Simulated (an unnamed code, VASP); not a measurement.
# Cross-check of HfSeS between VASP and the unnamed code, part 2 of 2

Wanted: the spread between two codes on one cell, functional and k mesh. The cell is taken from a series of runs on this material, whose earlier steps may have relaxed, scaled, displaced or heated it; both programs get it as it stands.

VASP 6.6.1 and the unnamed code.

So far: Starting point; VASP: zone-centre phonons, LDA, pair 1.

**3. The unnamed code: zone-centre phonons, LDA, pair 1**

Level of this step: the unnamed code beside VASP: Kohn-Sham DFT, plane waves, LDA (unnamed code).

The unnamed code runs on its PAW soft_1 files.

The same cell, functional (in two slightly different forms), mesh and smearing now go to the unnamed code, which takes its cutoff from its data sets.

input.yaml

```yaml
crystal:
  lattice:
    - [3.6190735974, 0.0, 0.0]
    - [-1.8095367987, 3.0401833834, 0.0]
    - [0.0, 0.0, 30.0]
  atoms:
    - { symbol: Hf, position: [-0.0006607428, -0.0013214856, 0.3347444788] }
    - { symbol: S, position: [0.3363787365, 0.672757473, 0.3816915666] }
    - { symbol: Se, position: [0.6642820064, 0.3285640128, 0.2802306212] }
  periodic: [true, true, false]
kpoints:
  mp_grid: { grid: [12, 12, 1] }
hamiltonian:
  xc: lda
  pseudopotentials: { kind: paw, paw: { folder: soft_1 }, xc_functional: pbe }
scf:
  occupations: { method: gaussian, width: 0.02 }
output:
  eigenvalues: true
phonons:
  method: dfpt
```

Launch:

```bash
$ dft run input.yaml --threads 8 --pin off --max-ram 16384MiB --backend cpu --events-out ev --progress --plain --runs-dir out
```

Numbers of over 12 decimals in the logs are rounded to 6 here.

What it wrote:

```text
zone centre: on kpoints.mp_grid the ground state, and the responses unless they are solved on pairs of k-points, stand on 43 of the mesh's 144 k-points, reduced under 2 symmetry operations, with k and −k counted as one. Each operation leaves every solved displacement unchanged or reverses it
Engine: dft, aarch64-unknown-linux-gnu
Pseudopotentials: kind: paw
Pseudopotential: Hf, paw, valence charge 26, recommended cutoff 420 eV (normal), soft_1/Hf.paw
Pseudopotential: S, paw, valence charge 6, recommended cutoff 420 eV (normal), soft_1/S.paw
Pseudopotential: Se, paw, valence charge 16, recommended cutoff 420 eV (normal), soft_1/Se.paw
Functional definition: SPW92
  exchange = slater_x
  correlation = pw_c
Crystal: 3 atoms, lattice volume = 330.079 Å³
Basis set: ecut = 420 eV, 6389 PW (Γ), exchange–correlation on 60×60×432 points (8 copies of the dense FFT grid, shifted against one another)
Bands: 29, of which v1, the nominal top of the filled ones, is band 24 counted from 1 (23 counted from 0)
Symmetry: 2 space group operations
k-points: 43 of 144 (time reversal used)
Non-local potential: Hf, projectors of the file, l = 0: 3, l = 1: 2, l = 2: 2, l = 3: 3
Non-local potential: S, projectors of the file, l = 0: 2, l = 1: 2, l = 2: 1
Non-local potential: Se, projectors of the file, l = 0: 2, l = 1: 2, l = 2: 3, l = 3: 1
PAW form: soft (Blöchl's): semilocal exchange-correlation on the pseudo side does not see the compensation charge
PAW frozen core: Hf, regenerated for the run's functional, and the local potential with it (the file was generated under x = pbe(κ = 0.804, μ = 0.219515), c = pbe(β = 0.066725))
PAW frozen core: S, regenerated for the run's functional, and the local potential with it (the file was generated under x = pbe(κ = 0.804, μ = 0.219515), c = pbe(β = 0.066725))
PAW frozen core: Se, regenerated for the run's functional, and the local potential with it (the file was generated under x = pbe(κ = 0.804, μ = 0.219515), c = pbe(β = 0.066725))
PAW one-centre angular grid: Hf, 590 points (default); XC on 64 Gauss nodes
PAW one-centre angular grid: S, 110 points (default); XC on 64 Gauss nodes
PAW one-centre angular grid: Se, 590 points (default); XC on 64 Gauss nodes
Initial density: superposition of atomic densities (neutral atoms: chi_scale 0, normalization atom)
Initial wavefunctions: pseudopotential atomic-orbital guess
Functional: x = slater, c = lda
SCF iter   1: F=—  HF=-21735.169971 eV  |F-HF|=—  |Δ(HF+E_count)|=         —  Δρ=2.04e-2  dr2=2.03e0  ethr=3.10e-3  ⟨swp⟩=15.2  Hψ=8953  notcnv=0
preconditioner: auto → Resta (q_TF=auto, 1.978 Å⁻¹)  ε∞=1.9  [insulator: Δε(μ)=0.879 eV  Ē_g=11.939 eV  σ=0.020 eV  W_gap=1.00  n_scr=18 (ndim 8)  ℏωp=11.2 eV  f_vac=0.773  D(μ)=0.00/eV (n_scr^D=0)  ε∞_Penn≈1.9  vacuum switching on, ρ_ref=1.0e-2 e/Å³]
SCF iter   2: F=—  HF=-21734.544789 eV  |F-HF|=—  |Δ(HF+E_count)|=   6.25e-1  Δρ=7.59e-3  dr2=2.72e-1  ethr=3.10e-3  ⟨swp⟩=4.8  Hψ=3031  notcnv=0  defer=43
SCF iter   3: F=—  HF=-21734.498324 eV  |F-HF|=—  |Δ(HF+E_count)|=   4.65e-2  Δρ=4.33e-3  dr2=1.15e-1  ethr=5.67e-4  ⟨swp⟩=4.3  Hψ=2835  notcnv=0  defer=43
SCF iter   4: F=—  HF=-21734.479369 eV  |F-HF|=—  |Δ(HF+E_count)|=   1.90e-2  Δρ=1.86e-3  dr2=3.09e-2  ethr=2.40e-4  ⟨swp⟩=4.1  Hψ=2280  notcnv=0  defer=43
SCF iter   5: F=—  HF=-21734.480984 eV  |F-HF|=—  |Δ(HF+E_count)|=   1.61e-3  Δρ=1.33e-3  dr2=3.52e-2  ethr=6.43e-5  ⟨swp⟩=4.6  Hψ=2817  notcnv=0  defer=42
SCF iter   6: F=—  HF=-21734.477651 eV  |F-HF|=—  |Δ(HF+E_count)|=   3.33e-3  Δρ=5.39e-4  dr2=3.76e-3  ethr=6.43e-5  ⟨swp⟩=3.0  Hψ=1703  notcnv=0  defer=42
SCF iter   7: F=—  HF=-21734.477275 eV  |F-HF|=—  |Δ(HF+E_count)|=   3.76e-4  Δρ=1.20e-4  dr2=1.04e-4  ethr=7.84e-6  ⟨swp⟩=3.0  Hψ=2244  notcnv=0  defer=42
SCF iter   8: F=—  HF=-21734.477288 eV  |F-HF|=—  |Δ(HF+E_count)|=   1.22e-5  Δρ=4.75e-5  dr2=4.42e-6  ethr=2.17e-7  ⟨swp⟩=3.1  Hψ=2501  notcnv=0  defer=42
SCF iter   9: F=—  HF=-21734.477366 eV  |F-HF|=—  |Δ(HF+E_count)|=   7.83e-5  Δρ=1.93e-5  dr2=8.43e-7  ethr=9.21e-9  ⟨swp⟩=3.2  Hψ=2817  notcnv=0  defer=42
SCF iter  10: F=—  HF=-21734.477366 eV  |F-HF|=—  |Δ(HF+E_count)|=   3.00e-7  Δρ=6.74e-6  dr2=3.14e-7  ethr=1.76e-9  ⟨swp⟩=2.9  Hψ=2695  notcnv=0  defer=42
SCF iter  11: F=—  HF=-21734.477366 eV  |F-HF|=—  |Δ(HF+E_count)|=   5.68e-8  Δρ=1.51e-6  dr2=2.38e-8  ethr=6.53e-10  ⟨swp⟩=3.4  Hψ=2827  notcnv=0  defer=42
SCF iter  12: F=—  HF=-21734.477366 eV  |F-HF|=—  |Δ(HF+E_count)|=  4.51e-10  Δρ=8.68e-7  dr2=6.90e-9  ethr=4.95e-11  ⟨swp⟩=3.1  Hψ=2568  notcnv=0  defer=42
SCF iter  13: F=—  HF=-21734.477366 eV  |F-HF|=—  |Δ(HF+E_count)|=  8.04e-10  Δρ=3.34e-7  dr2=2.71e-10  ethr=1.44e-11  ⟨swp⟩=3.4  Hψ=2375  notcnv=0  defer=42
SCF iter  14: F=—  HF=-21734.477366 eV  |F-HF|=—  |Δ(HF+E_count)|=  3.93e-10  Δρ=9.82e-8  dr2=5.30e-11  ethr=1.00e-12  ⟨swp⟩=2.9  Hψ=2392  notcnv=0  defer=42
SCF iter  15: F=-21734.477366 eV  HF=-21734.477366 eV  |F-HF|=8.00e-11  |Δ(HF+E_count)|=  3.64e-12  Δρ=1.35e-8  dr2=7.33e-13  ethr=1.00e-12  ⟨swp⟩=21.1  Hψ=10974  notcnv=0
SCF 1 converged in 15 iterations: F = -21734.477366 eV  dr2 = 7.33e-13
  greatest PAW one-centre occupation: 1.000 electrons in one spin orbital (limit 2), on the Se atom at site 2 (counted from 0), in its partial waves of l = 2
DFPT response loops at Γ: preconditioner auto → none (the input reference at scf.mixing.eps_inf says where Resta's filter doesn't serve); β = 0.50; Broyden in place of MSR1
SCF converged after 15 iterations
Free energy (F): -21734.477366 eV
Harris-Foulkes:  -21734.477366 eV  (|F-HF|=8.00e-11)
Internal energy: -21734.477366 eV  (E = F + TS)
E sigma→0 (E₀):  -21734.477366 eV
Fermi energy:    -5.444999 eV
--- Per-component energies (eV) ---
  E_band       = -1310.121406
  E_kinetic    = 627.005592
  E_local      = -127706.552989  (includes V_loc(G=0)·N_el)
  E_nonlocal   = -240.288737
  E_hartree    = 63355.847397
  E_xc         = -438.050382
  E_vxc        = -429.387884  (∫ρ·V_xc dr)
  E_paw        = -10077.925016  (= ΣΔE_a)
  E_vpaw       = -272.591747  (= ΣTr[D̂ρ^β])
  E_aug_tail   = -0.000279  (compensation charges beyond the density's cutoff)
  E_ewald      = 52740.659402
  E_core_change = 4.827646  (= ΣΔE_core)
  E_smearing   = -0.000000  (= −TS)
  E_closure    = -0.000000  (closes the sum)
  Σ components = -21734.477366   (vs F -21734.477366, Δ=0.00e0)
--- Band table (eV; the first three rows and the last of 43) ---
  k-point 0: bands = [... 20 lower, -8.5882, -7.2956, -5.7308, -5.5389, -4.4007, -4.1286, -3.7864, -1.1500, ... 1 higher]
  k-point 1: bands = [... 20 lower, -8.7680, -7.0640, -6.2062, -6.0408, -4.1434, -4.0510, -3.5797, -1.0269, ... 1 higher]
  k-point 2: bands = [... 20 lower, -8.6872, -7.4880, -6.7204, -6.5225, -4.4007, -3.4627, -3.2142, -1.4104, ... 1 higher]
  k-point 42: bands = [... 20 lower, -9.0314, -8.5565, -8.2562, -7.4843, -3.7071, -3.2372, -2.2022, -1.0091, ... 1 higher]
--- Phonons (Γ-DFPT): 9 representative perturbations + reference, on 43 of 144 k-points (Σ response iterations 37) ---
  k mesh reduced under 2 symmetry operations, with k and −k counted as one. Each operation leaves every solved displacement unchanged or reverses it
  ASR residual: 3.573e-5 → 0.000e0 eV/Å²; symmetrization residual: 3.089e-6 eV/Å²
  ASR residual per site (eV/Å²): 1.41e-5 2.32e-5 3.57e-5
  Γ frequencies (cm⁻¹): 0.00 0.00 0.00 105.85 105.96 228.14 231.53 232.11 321.96
  non-analytic LO–TO correction: not included (Born effective charges unavailable; polar crystals: no LO–TO splitting at Γ)
```

Wall time 72 s (8 threads of Arm Neoverse V1, shared host); peak memory 1.8 GiB.

In the SCF lines HF is the Harris–Foulkes energy and dr2 the Hartree energy of the density residual, in eV; the loop may stop once dr2 is under the threshold and the program's other checks hold. Hψ counts applications of the Hamiltonian.

**4. Comparison**

Known differences besides the potentials themselves: the two LDA forms differ slightly; the unnamed code cuts the interaction across the vacuum, VASP repeats the sheet with a dipole correction (LDIPOL); the data sets hold 48 valence electrons in the unnamed code (on its PAW soft_1 files) and 22 in VASP; the cutoff is 420 eV in the unnamed code and 500 eV in VASP; VASP's log shows a relativistic correction to its local exchange, the unnamed code's none. Total energies have different zeros and are not compared.

The two programs side by side:

```
                              quantity  unnamed  VASP  difference
frequency 1 of the sorted lists (cm⁻¹)     0.0  -20.0       +20.0
```

That frequency is where the two lists differ most. Here are all the zone-centre modes by rising frequency (cm⁻¹; imaginary ones negative). Three are rigid translations and should lie at zero:

```
program                                                        modes
 unnamed     0.0, 0.0, 0.0, 105.8, 106.0, 228.1, 231.5, 232.1, 322.0
   VASP  -20.0, -0.8, -0.1, 106.2, 106.3, 228.9, 230.2, 231.1, 315.8
```

Not compared: the zone-centre modes one by one (VASP has an acoustic mode far from zero). Where the cell holds vacuum, a pressure given here is an average over it and none of the material.

**5. The unnamed code: zone-centre phonons, LDA, pair 2**

Second derivatives magnify differences that forces hide, and they need a tight electronic threshold.

The cell is taken from a series of runs on this material, whose earlier steps may have relaxed, scaled, displaced or heated it; both programs get it as it stands.

input.yaml, the sections that differ from step 3:

```yaml
crystal:
  lattice:
    - [3.5828828614, 0.0, 0.0]
    - [-1.7914414307, 3.1028675768, 0.0]
    - [0.0, 0.0, 30.0]
  atoms:
    - { symbol: Hf, position: [0.0, 0.0, 0.3347487827] }
    - { symbol: S, position: [0.3333333333, 0.6666666667, 0.381416411] }
    - { symbol: Se, position: [0.6666666667, 0.3333333333, 0.2805014729] }
  periodic: [true, true, false]
scf:
  occupations: { method: fixed }
# kpoints, hamiltonian, output, phonons: as in step 3
```

What it wrote:

```text
[...]
Crystal: 3 atoms, lattice volume = 333.516 Å³
Basis set: ecut = 420 eV, 6443 PW (Γ), exchange–correlation on 48×48×432 points (8 copies of the dense FFT grid, shifted against one another)
Bands: 29, of which v1, the nominal top of the filled ones, is band 24 counted from 1 (23 counted from 0)
Symmetry: 6 space group operations
k-points: 43 of 144 (irreducible under 2 space group operations, time reversal used)
[...]
k-point 2: bands = [... 20 lower, -8.6271, -7.5947, -6.7557, -6.4230, -4.4963, -3.4115, -3.1643, -1.4753, ... 1 higher]
  k-point 42: bands = [... 20 lower, -9.0450, -8.4928, -8.2930, -7.4934, -3.7800, -3.2940, -2.0583, -1.0925, ... 1 higher]
[...]
ASR residual: 4.094e-5 → 0.000e0 eV/Å²; symmetrization residual: 9.263e-6 eV/Å²
  ASR residual per site (eV/Å²): 1.42e-5 4.09e-5 3.15e-5
  Γ frequencies (cm⁻¹): 0.00 0.00 0.00 108.17 108.17 226.27 231.82 231.82 318.70
[...]
[key lines of the parts left out:]
SCF converged after 14 iterations
Free energy (F): -21734.497003 eV
Fermi energy:    -5.691372 eV
```

It took 51 s on 8 threads of Arm Neoverse V1, shared host; peak memory 1.8 GiB.

**6. VASP: zone-centre phonons, LDA, pair 2**

The same cell, functional (in two slightly different forms) and mesh now go to VASP, with its own data sets.

INCAR

```
SYSTEM = HfSeS
PREC = Accurate
ENCUT = 500
EDIFF = 1E-08
NELM = 120
ISMEAR = 0
SIGMA = 0.01
LREAL = .FALSE.
ALGO = Normal
GGA = CA
NBANDS = 17
LASPH = .TRUE.
LORBIT = 11
LWAVE = .FALSE.
LCHARG = .FALSE.
ISIF = 2
LDIPOL = .TRUE.
IDIPOL = 3
DIPOL = 0.5 0.5 0.332
LVHAR = .TRUE.
IBRION = 8
GGA_COMPAT = .FALSE.
EFERMI = MIDGAP
NELMDL = -8
KPAR = 2
```

POSCAR

```
HfSeS
1.0
    3.5828828614      0.0000000000      0.0000000000
   -1.7914414307      3.1028675768      0.0000000000
    0.0000000000      0.0000000000     30.0000000000
Hf S Se
1 1 1
Direct
    0.0000000000      0.0000000000      0.3347487827
    0.3333333333      0.6666666667      0.3814164110
    0.6666666667      0.3333333333      0.2805014729
```

KPOINTS

```
Automatic mesh
0
Gamma
12 12 1
0 0 0
```

The projector-augmented-wave data sets are Hf_pv, S and Se (LDA family, release 64).

Launch:

```bash
$ mpirun -np 2 vasp_std
```

What it wrote:

```text
[... set-up lines as in an earlier step ...]
 entering main loop
       N       E                     dE             d eps       ncg     rms          rms(c)
DAV:   1     0.109275429224E+03    0.10928E+03   -0.89706E+03   806   0.884E+02
DAV:   2    -0.110703176617E+02   -0.12035E+03   -0.11702E+03   888   0.165E+02
DAV:   3    -0.250624011954E+02   -0.13992E+02   -0.13940E+02   893   0.562E+01
DAV:   4    -0.252839538133E+02   -0.22155E+00   -0.22100E+00   931   0.870E+00
[...]
DAV:  29    -0.237946018781E+02   -0.28964E-07    0.38478E-10   719   0.472E-05    0.405E-05
DAV:  30    -0.237946019744E+02   -0.96333E-07   -0.10426E-10   641   0.647E-05    0.144E-05
DAV:  31    -0.237946019817E+02   -0.72948E-08    0.44226E-10   687   0.197E-05
   1 F= -.23794602E+02 E0= -.23794602E+02  d E =-.631257-173
 Linear response reoptimize wavefunctions to high precision
DAV:   1    -0.237946019871E+02   -0.54631E-08    0.46271E-10   659   0.171E-05
DAV:   2    -0.237946019872E+02   -0.76398E-10    0.46616E-10   614   0.482E-06
 Linear response DOF=           6
 Linear response progress:
[...]
RMM:  12    -0.788519587110E-01   -0.18120E-07   -0.42334E-08  4915   0.586E-05    0.188E-05
RMM:  13    -0.788519836190E-01   -0.24908E-07   -0.28489E-08  4809   0.421E-05    0.391E-06
RMM:  14    -0.788519887857E-01   -0.51668E-08   -0.17568E-08  4336   0.359E-05    0.386E-06
 first order change of Fermi-energy   0.13822E+00
 force on displaced ion       3 direction 1 :  -3.817   0.000  -0.001
 Linear response progress:
  Degree of freedom:   6/  6
       N       E                     dE             d eps       ncg     rms          rms(c)
RMM:   1    -0.140158908336E+00   -0.14016E+00   -0.29268E-02  1652   0.178E+00
RMM:   2    -0.116059781175E+00    0.24099E-01   -0.90993E-03  1165   0.520E-01    0.588E-01
RMM:   3    -0.114044982697E+00    0.20148E-02   -0.55744E-03  1076   0.268E-01    0.368E-01
RMM:   4    -0.113962882183E+00    0.82101E-04   -0.52422E-04  1023   0.106E-01    0.158E-01
[...]
RMM:  25    -0.114398084188E+00   -0.37423E-07    0.45986E-08  1040   0.555E-05    0.141E-06
RMM:  26    -0.114398095746E+00   -0.11558E-07    0.43581E-08  1055   0.554E-05    0.345E-07
RMM:  27    -0.114398098584E+00   -0.28380E-08    0.43415E-08   897   0.550E-05    0.312E-07
 first order change of Fermi-energy  -0.83768E+00
 force on displaced ion       3 direction 3 :   0.000  -0.000 -10.145
 Linear response finished
```

Parts of OUTCAR (step 6):

```text
  Total        0.6466893      0.6466893     -0.0614098     -0.0000000      0.0000000      0.0000000
  in kB        3.1066272      3.1066272     -0.2950064     -0.0000000      0.0000000      0.0000000
  external PRESSURE =       1.9727493 kB  Pullay stress =       0.0000000 kB

 POSITION                                       TOTAL-FORCE (eV/Angst)
 -----------------------------------------------------------------------------------
      0.00000      0.00000     10.04246         0.000000      0.000000      0.021038
     -0.00000      2.06858     11.44249        -0.000000      0.000000     -0.026788
      1.79144      1.03429      8.41504         0.000000     -0.000000      0.005750
 -----------------------------------------------------------------------------------
    total drift:                                0.000000     -0.000000     -0.000398

[... 2 further parts left out ...]
```

**7. Differences**

What differs besides the data sets and the points named for the pairs above, as far as they apply: fixed occupations in the unnamed code, narrow Gaussian smearing in VASP; the data sets hold 48 valence electrons in the unnamed code (on its PAW soft_1 files) and 22 in VASP. Total energies have different zeros and are not compared.

The two programs side by side:

```
                              quantity  unnamed  VASP  difference
frequency 1 of the sorted lists (cm⁻¹)     0.0  -19.7       +19.7
```

That frequency is where the two lists differ most. Here are all the zone-centre modes by rising frequency (cm⁻¹; imaginary ones negative). Three are rigid translations and should lie at zero:

```
program                                                      modes
 unnamed   0.0, 0.0, 0.0, 108.2, 108.2, 226.3, 231.8, 231.8, 318.7
   VASP  -19.7, 0.0, 0.0, 108.7, 108.7, 227.0, 232.0, 232.0, 312.4
```

Not compared: the zone-centre modes one by one (VASP has an acoustic mode far from zero). Where the cell holds vacuum, a pressure given here is an average over it and none of the material.

**8. Results**

| Quantity | Value |
| --- | --- |
| difference in frequency 1 of the sorted lists (zone-centre phonons, LDA, pair 1) | 20 cm⁻¹ |
| difference in frequency 1 of the sorted lists (zone-centre phonons, LDA, pair 2) | 20 cm⁻¹ |

In words: The difference in frequency 1 of the sorted lists is 20 cm⁻¹ (zone-centre phonons, LDA, pair 1). The data sets hold unlike numbers of valence electrons (48 in the unnamed code and 22 in VASP), so part of the differences may come from the potentials. What causes the difference of the zone-centre phonons, LDA, pair 1 pair stays open here. What causes the difference of the zone-centre phonons, LDA, pair 2 pair stays open here. Such differences can come from data sets, numerical settings and the points named under the comparisons, not from the functional's error against experiment.

**Rerun: the dipole correction in a response run**

The input of VASP's phonon run in step 6 combines linear response (IBRION = 8) with the dipole correction (LDIPOL). VASP doesn't warn of that, but in this version the combination can spoil the modes that move atoms along the normal. The modes show it: a free slab can be moved in any direction at no cost, so three of them must be zero, yet only two lie within 10 cm⁻¹ of zero.

The rerun leaves the dipole correction out. Changes to INCAR:

```diff
-LDIPOL = .TRUE.
-IDIPOL = 3
-DIPOL = 0.5 0.5 0.332
-LVHAR = .TRUE.
-KPAR = 2
+KPAR = 8
```

KPAR shares the k points among the ranks. Before and after:

| run | LDIPOL |
| --- | --- |
| first run | on |
| rerun | off |
| finite displacements | on |

The modes in cm⁻¹, with imaginary ones negative and each column sorted, so that a row need not be the same vibration throughout:

| no. | first run | rerun | finite displacements | unnamed code, unchanged |
| --- | --- | --- | --- | --- |
| 1 | -19.7 | -0.1 | -0.1 | 0.0 |
| 2 | 0.0 | -0.1 | -0.1 | 0.0 |
| 3 | 0.0 | 0.0 | 0.0 | 0.0 |
| 4 | 108.7 | 108.7 | 108.6 | 108.2 |
| 5 | 108.7 | 108.7 | 108.6 | 108.2 |
| 6 | 227.0 | 226.7 | 226.8 | 226.3 |
| 7 | 232.0 | 231.8 | 231.8 | 231.8 |
| 8 | 232.0 | 231.8 | 231.8 | 231.8 |
| 9 | 312.4 | 319.3 | 319.8 | 318.7 |

Finite displacements (IBRION = 6) are an independent check, and do work with the dipole correction. Row by row, the rerun and that check differ by at most 0.5 cm⁻¹. The first run was on 2 MPI ranks of Intel Xeon Platinum 8488C (Sapphire Rapids), shared host. The new runs used another build of VASP 6.6.1, on 8 MPI ranks of AMD EPYC (Zen 4) in a virtual machine, shared host.

Other runs of this study shared this setting, and were rerun too (modes are numbered from the lowest):

| run | quantity | first | rerun |
| --- | --- | --- | --- |
| LDA phonon run, first cell vector 3.619 Å | mode 1 (cm⁻¹) | -20.0 | -0.2 |
|  | mode 9 (cm⁻¹) | 315.8 | 322.8 |

Row by row, the first run and the rerun differ most at no. 1 (-19.7 against -0.1 cm⁻¹) and no. 9 (312.4 against 319.3 cm⁻¹). Row by row, the rerun and the unnamed code differ by at most 0.7 cm⁻¹. The new values replace the first ones. The other numbers above are still those of the first settings.

[Lines on the potential files, build, host, timing and source positions are cut from VASP's logs without a mark.]

[Logs are printed without paths, hosts, clocks, repeated set-up lines and the standing remarks that a program may print on its own settings, such as how far it seeks lower states.]

[Hosts, paths, dates, database ids (printed as entryN), source tags and the programs' standing remarks are cut or masked in the printed files.]

[VASP runs that did not converge can be left out without a line of their own.]
